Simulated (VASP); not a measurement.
# LiSe6: relaxation of cell and atoms with PBE+D3(BJ)

Crystal: LiSe6.

```
Li Se
1.0
     8.62822    0.00000    0.00000
    -4.31411    7.47225    0.00000
     0.00000    0.00000    2.66083
Li Se
1 6
Direct
  0.00000 0.00000 0.50000
  0.32620 0.32620 0.00000
  0.00000 0.67380 0.00000
  0.67380 0.00000 0.00000
  0.00000 0.32620 0.00000
  0.67380 0.67380 0.00000
  0.32620 0.00000 0.00000
```

```
Program                : VASP 6.6.1
Task                   : relaxation of cell and atoms
Functional             : PBE
Dispersion             : D3(BJ)
Potentials or basis    : VASP PAW PBE potentials, release 64 (Li_sv, Se)
Cutoff                 : 600 eV
k mesh                 : 6 × 6 × 14
Occupations            : gaussian, width 0.1 eV
Spin                   : no spin polarisation
Dipole correction      : no
Further INCAR settings : ALGO = Normal; EDIFF = 1e-06; IBRION = 2; EDIFFG = -0.01; NSW = 100; ISIF = 3
```

```
Relaxed volume                         : 24.43 Å³/atom
Relaxed cell                           : a = 8.641 Å, b = 8.641 Å, c = 2.645 Å, α = 90.00°, β = 90.00°, γ = 120.00°
Space group after relaxing (to 0.05 Å) : P6/mmm (No. 191)
Energy gained by relaxing              : 0.8 meV/atom
Ionic steps                            : 8
Pressure after relaxing                : 0.0 GPa
Dispersion energy per atom             : -0.309 eV
```

Forces in eV/Å, atoms in the order of the input:
```
Li   0.000  0.000  0.000
Se  -0.001 -0.002  0.000
Se  -0.001  0.002  0.000
Se   0.002  0.000  0.000
Se   0.001 -0.002  0.000
Se   0.001  0.002  0.000
Se  -0.002  0.000  0.000
```

Step by step:
```csv
step,energy change (eV),largest force (eV/Å),pressure (GPa),volume (Å³)
1,0.0000,0.0519,-0.50,171.55
2,-0.0033,0.0367,0.16,169.65
3,-0.0035,0.0397,0.04,169.99
4,-0.0039,0.0317,0.06,170.03
5,-0.0047,0.0078,0.08,170.15
6,-0.0048,0.0012,0.10,170.19
7,-0.0051,0.0002,0.07,170.41
8,-0.0055,0.0021,-0.02,171.02
```

Final structure:
```
Li Se
1.0
     8.64137    0.00000    0.00000
    -4.32068    7.48364    0.00000
     0.00000    0.00000    2.64460
Li Se
1 6
Direct
  0.00000 0.00000 0.50000
  0.32411 0.32411 0.00000
  0.00000 0.67589 0.00000
  0.67589 0.00000 0.00000
  0.00000 0.32411 0.00000
  0.67589 0.67589 0.00000
  0.32411 0.00000 0.00000
```

Levels at points of the mesh, in eV from the Fermi level:
| k point | band 16 | band 17 | band 18 | band 19 | band 20 | band 21 | band 22 | band 23 |
| --- | --- | --- | --- | --- | --- | --- | --- | --- |
| (0.00, 0.00, 0.00) | -1.53 | -1.53 | 0.58 | 1.20 | 2.02 | 3.48 | 3.88 | 4.16 |
| (0.50, 0.00, 0.00) | -1.35 | -0.63 | -0.61 | 0.40 | 3.34 | 3.67 | 3.81 | 4.01 |
| (0.00, 0.00, 0.50) | -2.65 | -2.65 | -0.76 | -0.76 | -0.13 | -0.13 | 1.06 | 1.06 |
| (0.50, 0.00, 0.50) | -3.02 | -2.12 | -2.02 | -1.93 | 0.30 | 1.10 | 1.10 | 1.74 |

Run time: 13 min on 1 thread of Intel(R) Xeon(R) Platinum 8375C CPU @ 2.90GHz (Ice Lake), with other jobs on the host, peak memory 0.51 GiB.

Caveat: the cutoff is under 1.25 times the usual one of these potentials, so pressure, stress and relaxed cells hold a basis-set (Pulay) error; the bands computed are all filled at some k points, so no gap is given.

Refining the calculation:

There is a warning in the output of the VASP run above:

```
Your highest band is occupied at some k-points! Unless you are
performing a calculation for an insulator or semiconductor, without
unoccupied bands, you have included TOO FEW BANDS!! Please increase
the parameter NBANDS in file INCAR to ensure that the highest band
is unoccupied at all k-points. It is always recommended to include
a few unoccupied bands to accelerate the convergence of
molecular-dynamics runs (even for insulators or semiconductors),
since the presence of unoccupied bands improves wavefunction
prediction and helps to suppress 'band-crossings'.
```

With 23 bands the highest one wasn't always empty. A run without an empty band can't tell whether further states should be occupied, and if they should, its results are off.

The run was repeated with this line in the INCAR, and nothing else changed:

```
NBANDS = 33
```

The warning no longer appears.

|  | first run | second run |
| --- | --- | --- |
| relaxed volume per atom (Å³) | 24.43 | 24.43 |
| relaxed length of the first cell vector (Å) | 8.641 | 8.641 |
| relaxed length of the third cell vector (Å) | 2.645 | 2.645 |

Here the values hardly move, which could only be known by checking.

Both runs used VASP 6.6.1, the later one in a build with local bug fixes. The second took 16 min on one core of an Intel Xeon Platinum 8375C, on a shared host.

Command line:

```sh
cat potpaw_PBE.64/Li_sv/POTCAR potpaw_PBE.64/Se/POTCAR > POTCAR
mpirun -np 1 vasp_std > vasp.out
```
